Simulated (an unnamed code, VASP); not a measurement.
**S: VASP beside the unnamed code**

```xyz
8
Lattice="6.0785 0.0000 0.0000 0.0000 6.0785 0.0000 0.0000 0.0000 6.0785" Properties=species:S:1:pos:R:3 pbc="T T T"
S     3.0393    3.0393    3.0393
S     0.0000    0.0000    0.0000
S     1.5196    0.0000    3.0393
S     3.0393    1.5196    0.0000
S     3.0393    4.5589    0.0000
S     4.5589    0.0000    3.0393
S     0.0000    3.0393    4.5589
S     0.0000    3.0393    1.5196
```

Alike in both runs: task relaxation of cell and atoms; functional r2SCAN; k mesh 4 × 4 × 4; occupations gaussian, width 0.1 eV; no spin polarisation.

|  | VASP | unnamed code |
| --- | --- | --- |
| version | VASP 6.6.1 | unnamed code |
| potentials or method | VASP PAW PBE potentials, release 64 (S), cutoff 600 eV | scalar-relativistic, plane waves, PAW |
| valence electrons in the cell | 48 | 48 |

```tsv
	VASP	unnamed code	unnamed code less VASP
gap on the k mesh at the Fermi level, each at its own relaxed structure (eV)	none	none	-
relaxed volume (Å³/atom)	16.40	16.39	-0.005
relaxed length of the cell vector where the two differ most in proportion (Å)	5.081	5.080	-0.0006
```

VASP's potentials were made for PBE, not for r2SCAN. A gap of «none» marks a metal or a gap that the smearing closes.

Noted on VASP's run: the volume moved by over 15 %; too few bands were computed for a metal, which may touch its energy and stress.

A second look at the settings:

The output of the VASP run above holds a warning:

```
Your highest band is occupied at some k-points! Unless you are
performing a calculation for an insulator or semiconductor, without
unoccupied bands, you have included TOO FEW BANDS!! Please increase
the parameter NBANDS in file INCAR to ensure that the highest band
is unoccupied at all k-points. It is always recommended to include
a few unoccupied bands to accelerate the convergence of
molecular-dynamics runs (even for insulators or semiconductors),
since the presence of unoccupied bands improves wavefunction
prediction and helps to suppress 'band-crossings'.
```

With 29 bands the highest one wasn't always empty. A run without an empty band can't tell whether further states should be occupied, and if they should, its results are off.

The run was repeated with this line in the INCAR, and nothing else changed:

```
NBANDS = 41
```

The warning no longer appears.

|  | first run | second run |
| --- | --- | --- |
| energy per atom, σ → 0 (eV) | -6.5586 | -6.5631 |
| relaxed volume per atom (Å³) | 16.40 | 16.37 |
| relaxed length of the first cell vector (Å) | 5.081 | 5.078 |

With the change the energy per atom falls by 0.0045 eV. As far as this setting goes, the second run's values are the better ones. But the second run ends far from its input cell, whose plane waves it kept, so it should be relaxed again from there. The other settings and the input cell are as before, and weren't tested.

Both runs used VASP 6.6.1, the later one in a build with local bug fixes that don't change this comparison.
